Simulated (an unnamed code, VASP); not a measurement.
# Mo2N in two plane-wave programs

Aim: how closely do two programs agree when they are given the same cell, functional and k mesh? The cell is taken from a series of runs on this material, whose earlier steps may have relaxed, scaled, displaced or heated it; both programs get it as it stands.

Program: the unnamed code. Level of theory: plane waves, with VASP 6.6.1 beside it; PBE. Results are calculated unless marked as measured.

### 1. The structure

The cell holds 3 atoms: 1 N and 2 Mo. Its edges and angles: a = 2.885 Å, b = 2.885 Å, c = 28.600 Å, α = 90.0°, β = 90.0°, γ = 120.0°. Vacuum lies along c.

As a file:

```cif
data_structure
_symmetry_space_group_name_H-M 'P 1'
_symmetry_Int_Tables_number 1
_cell_length_a 2.8852
_cell_length_b 2.8852
_cell_length_c 28.6000
_cell_angle_alpha 90.000
_cell_angle_beta 90.000
_cell_angle_gamma 120.000
_cell_volume 206.18
loop_
_atom_site_label
_atom_site_type_symbol
_atom_site_fract_x
_atom_site_fract_y
_atom_site_fract_z
_atom_site_occupancy
N1 N 0.00000 0.00000 0.34965 1
Mo2 Mo 0.33333 0.66667 0.39525 1
Mo3 Mo 0.66667 0.33333 0.30406 1
```

### 2. The unnamed code: zone-centre phonons, PBE

The unnamed code runs on its PAW soft_1 files.

Second derivatives magnify differences that forces hide, and they need a tight electronic threshold.

Contents of input.yaml:

```yaml
crystal:
  lattice:
    - [2.8851798055, 0.0, 0.0]
    - [-1.4425899027, 2.4986390061, 0.0]
    - [0.0, 0.0, 28.6]
  atoms:
    - { symbol: "N", position: [0.0, 0.0, 0.3496503497] }
    - { symbol: Mo, position: [0.3333333333, 0.6666666667, 0.3952452428] }
    - { symbol: Mo, position: [0.6666666667, 0.3333333333, 0.3040554565] }
  periodic: [true, true, false]
kpoints:
  mp_grid: { grid: [18, 18, 1] }
hamiltonian:
  xc: pbe
  pseudopotentials: { kind: paw, paw: { folder: soft_1 } }
scf:
  occupations: { method: methfessel_paxton, width: 0.2 }
output:
  eigenvalues: true
phonons:
  method: dfpt
```

Run with:

```sh
$ dft run input.yaml --threads 4 --pin off --max-ram 16384MiB --backend cpu --events-out ev --progress --plain --runs-dir out
```

Numbers of over 12 decimals in the logs are rounded to 6 here.

Log:

```text
Warning: crystal.symmetry: narrowed to the stabiliser of the run's FFT grids — unitary ops 12 → 6. A phonons.method: dfpt run fills in the rows of the dynamical matrix that it does not solve by its symmetry operations, which is exact only for operations that map its FFT grids onto themselves: filled in by any other, the frequencies could depend on the order in which like atoms are typed, or, by more than the grids' own error, on where the crystal sits among the grids' points. Excluded: 6 operations. The run can therefore solve more perturbations, solve them on more k-points, or both, and cost more. [rest of the remark cut]
Engine: dft, aarch64-unknown-linux-gnu
Pseudopotentials: kind: paw
Pseudopotential: N, paw, valence charge 5, recommended cutoff 420 eV (normal), soft_1/N.paw
Pseudopotential: Mo, paw, valence charge 14, recommended cutoff 420 eV (normal), soft_1/Mo.paw
Functional definition: PBE
  parameter kappa = 0.804
  parameter beta = 0.066725
  exchange = pbe_x(kappa = kappa, mu = beta*pi^2/3)
  correlation = pbe_c(beta = beta)
Crystal: 3 atoms, lattice volume = 206.178 Å³
Basis set: ecut = 420 eV, 4019 PW (Γ), exchange–correlation on 40×40×384 points (8 copies of the dense FFT grid, shifted against one another)
Bands: 21, of which v1, the nominal top of the filled ones, is band 17 counted from 1 (16 counted from 0)
Symmetry: 12 space group operations
k-points: 91 of 324 (irreducible under 2 space group operations, time reversal used)
Non-local potential: N, projectors of the file, l = 0: 2, l = 1: 2, l = 2: 1
Non-local potential: Mo, projectors of the file, l = 0: 3, l = 1: 2, l = 2: 2, l = 3: 1
PAW form: soft (Blöchl's): semilocal exchange-correlation on the pseudo side does not see the compensation charge
PAW one-centre angular grid: N, 110 points (default); XC on 64 Gauss nodes
PAW one-centre angular grid: Mo, 590 points (default); XC on 64 Gauss nodes
Initial density: superposition of atomic densities (neutral atoms: chi_scale 0, normalization atom)
Initial wavefunctions: pseudopotential atomic-orbital guess
Functional: x = pbe(κ = 0.804, μ = 0.219515), c = pbe(β = 0.066725)
SCF iter   1: F=—  HF=-10297.638230 eV  |F-HF|=—  |Δ(HF+E_count)|=         —  Δρ=7.50e-2  dr2=1.63e1  ethr=3.10e-3  ⟨swp⟩=12.2  Hψ=33826  notcnv=0
automatic band count: the SCF goes on with 25 bands, as 21 were too few: they end inside the smearing window of the response
preconditioner: auto → LDOS  [metal: Δε(μ)=0.093 eV  Ē_g=9.750 eV  σ=0.200 eV  W_gap=0.35  n_scr=18 (ndim 8)  ℏωp=10.7 eV  f_vac=0.739  D(μ)=1.65/eV (n_scr^D=10)  β→1.0]
SCF iter   2: F=—  HF=-10296.820475 eV  |F-HF|=—  |Δ(HF+E_count)|=   8.18e-1  S|Δr|=    0.00e0  Δρ=7.81e-2  dr2=1.62e1  ethr=3.10e-3  ⟨swp⟩=5.5  Hψ=8071  notcnv=0  defer=183
SCF iter   3: F=—  HF=-10293.894657 eV  |F-HF|=—  |Δ(HF+E_count)|=    2.93e0  S|Δr|=    0.00e0  Δρ=8.91e-3  dr2=2.51e-1  ethr=3.10e-3  ⟨swp⟩=4.5  Hψ=6805  notcnv=0  defer=149
SCF iter   4: F=—  HF=-10293.857287 eV  |F-HF|=—  |Δ(HF+E_count)|=   3.74e-2  S|Δr|=    0.00e0  Δρ=2.60e-3  dr2=2.29e-2  ethr=7.61e-4  ⟨swp⟩=3.6  Hψ=5542  notcnv=0  defer=156
SCF iter   5: F=—  HF=-10293.852814 eV  |F-HF|=—  |Δ(HF+E_count)|=   4.47e-3  S|Δr|=    0.00e0  Δρ=1.06e-3  dr2=2.55e-3  ethr=6.94e-5  ⟨swp⟩=3.8  Hψ=4629  notcnv=0  defer=156
SCF iter   6: F=—  HF=-10293.852547 eV  |F-HF|=—  |Δ(HF+E_count)|=   2.67e-4  S|Δr|=    0.00e0  Δρ=2.19e-4  dr2=1.31e-4  ethr=7.72e-6  ⟨swp⟩=3.8  Hψ=4556  notcnv=0  defer=156
SCF iter   7: F=—  HF=-10293.852611 eV  |F-HF|=—  |Δ(HF+E_count)|=   6.36e-5  S|Δr|=    0.00e0  Δρ=5.87e-5  dr2=9.41e-6  ethr=3.96e-7  ⟨swp⟩=3.8  Hψ=4613  notcnv=0  defer=156
SCF iter   8: F=—  HF=-10293.852610 eV  |F-HF|=—  |Δ(HF+E_count)|=   2.83e-7  S|Δr|=    0.00e0  Δρ=1.64e-5  dr2=5.54e-7  ethr=2.85e-8  ⟨swp⟩=3.8  Hψ=4883  notcnv=0  defer=156
SCF iter   9: F=—  HF=-10293.852760 eV  |F-HF|=—  |Δ(HF+E_count)|=   1.50e-4  S|Δr|=    0.00e0  Δρ=4.55e-6  dr2=8.85e-8  ethr=1.68e-9  ⟨swp⟩=4.1  Hψ=5307  notcnv=0  defer=156
SCF iter  10: F=—  HF=-10293.852760 eV  |F-HF|=—  |Δ(HF+E_count)|=   1.20e-7  S|Δr|=    0.00e0  Δρ=6.52e-7  dr2=2.50e-9  ethr=2.68e-10  ⟨swp⟩=3.5  Hψ=3851  notcnv=0  defer=156
SCF iter  11: F=—  HF=-10293.852760 eV  |F-HF|=—  |Δ(HF+E_count)|=   1.03e-8  S|Δr|=    0.00e0  Δρ=2.30e-7  dr2=1.38e-10  ethr=7.59e-12  ⟨swp⟩=4.0  Hψ=4991  notcnv=0  defer=156
SCF iter  12: F=-10293.852760 eV  HF=-10293.852760 eV  |F-HF|=1.02e-10  |Δ(HF+E_count)|=   2.10e-9  S|Δr|=    0.00e0  Δρ=5.39e-8  dr2=5.76e-12  ethr=1.00e-12  ⟨swp⟩=23.5  Hψ=23322  notcnv=0
SCF 1 converged in 12 iterations: F = -10293.852760 eV  dr2 = 5.76e-12
  greatest PAW one-centre occupation: 0.999 electrons in one spin orbital (limit 2), on the Mo atom at site 2 (counted from 0), in its partial waves of l = 0
DFPT response loops at Γ: preconditioner auto → none (partly filled bands, converged f_vac=0.745); β = 0.50; Broyden in place of MSR1
SCF converged after 12 iterations
Stability not checked: this state was not tested for a lower state beside it, because cold or Methfessel-Paxton smearing, or corrected tetrahedra, fill the levels in a way that the test cannot read (fill_not_monotonic; see scf.lower_state_search)
Free energy (F): -10293.852760 eV
Harris-Foulkes:  -10293.852760 eV  (|F-HF|=1.02e-10)
Internal energy: -10293.850150 eV  (E = F + TS)
E sigma→0 (E₀):  -10293.852107 eV
Entropy (-TS):   -0.002610 eV (-0.870 meV/atom)
Fermi energy:    -4.941948 eV
Step filling:    the computed levels leave a gap of 0.0000 eV = 0.0 smearing widths at the electron count; against every level under it full and every level over it empty, smearing changes F+E_penalty+E_count by +0.054 meV and its σ→0 estimate by +0.706 meV
--- Per-component energies (eV) ---
  E_band       = -926.996869
  E_kinetic    = 968.907440
  E_local      = -79278.226039  (includes V_loc(G=0)·N_el)
  E_nonlocal   = 333.162979
  E_hartree    = 38949.221614
  E_xc         = -408.455667
  E_vxc        = -510.209111  (∫ρ·V_xc dr)
  E_paw        = -6551.513765  (= ΣΔE_a)
  E_vpaw       = -339.076410  (= ΣTr[D̂ρ^β])
  E_aug_tail   = 0.000989  (compensation charges beyond the density's cutoff)
  E_ewald      = 35693.052299
  E_smearing   = -0.002610  (= −TS)
  E_closure    = -0.000000  (closes the sum)
  Σ components = -10293.852760   (vs F -10293.852760, Δ=0.00e0)
--- Band table (eV; the first three rows and the last of 91) ---
  k-point 0: bands = [... 13 lower, -6.2533, -6.2533, -6.0769, -5.7824, -4.7784, -4.5705, -4.5705, -4.4629, ... 4 higher]
  k-point 1: bands = [... 13 lower, -6.4639, -6.1652, -5.9969, -5.8970, -5.0575, -4.7600, -4.5528, -4.2371, ... 4 higher]
  k-point 2: bands = [... 13 lower, -6.8874, -6.2497, -5.9067, -5.8276, -5.0245, -4.8931, -4.5970, -3.9919, ... 4 higher]
  k-point 90: bands = [... 13 lower, -6.8801, -6.4941, -5.9605, -4.6642, -3.8027, -3.2692, -2.7563, -1.9675, ... 4 higher]
  ° read free of the cell's end (the report's vacuum.weakly_bound_levels)
--- Phonons (Γ-DFPT): 6 representative perturbations + reference, on 91 of 324 k-points (Σ response iterations 32) ---
  ASR residual: 4.792e-5 → 0.000e0 eV/Å²; symmetrization residual: 9.027e-6 eV/Å²
  The last average, over the group as it would stand without the narrowing to the FFT grids, took up to 2.997e-7 eV/Å² of the zone centre's force constants
  ASR residual per site (eV/Å²): 4.79e-5 1.58e-5 1.53e-5
  Γ frequencies (cm⁻¹): 0.00 0.00 0.00 120.47 120.47 176.87 176.87 204.26 613.50
  non-analytic LO–TO correction: not included (Born effective charges unavailable; polar crystals: no LO–TO splitting at Γ)
```

The job ended after 92 s (4 threads of Arm Neoverse V1, shared host; peak memory 1.4 GiB).

[end of part 1 of 2]

[Lines on the potential files, build, host, timing and source positions are cut from VASP's logs without a mark.]

[Logs are printed without paths, hosts, clocks, repeated set-up lines and the standing remarks that a program may print on its own settings, such as how far it seeks lower states.]

[Hosts, paths, dates, database ids (printed as entryN), source tags and the programs' standing remarks are cut or masked in the printed files.]

[VASP runs that did not converge can be left out without a line of their own.]
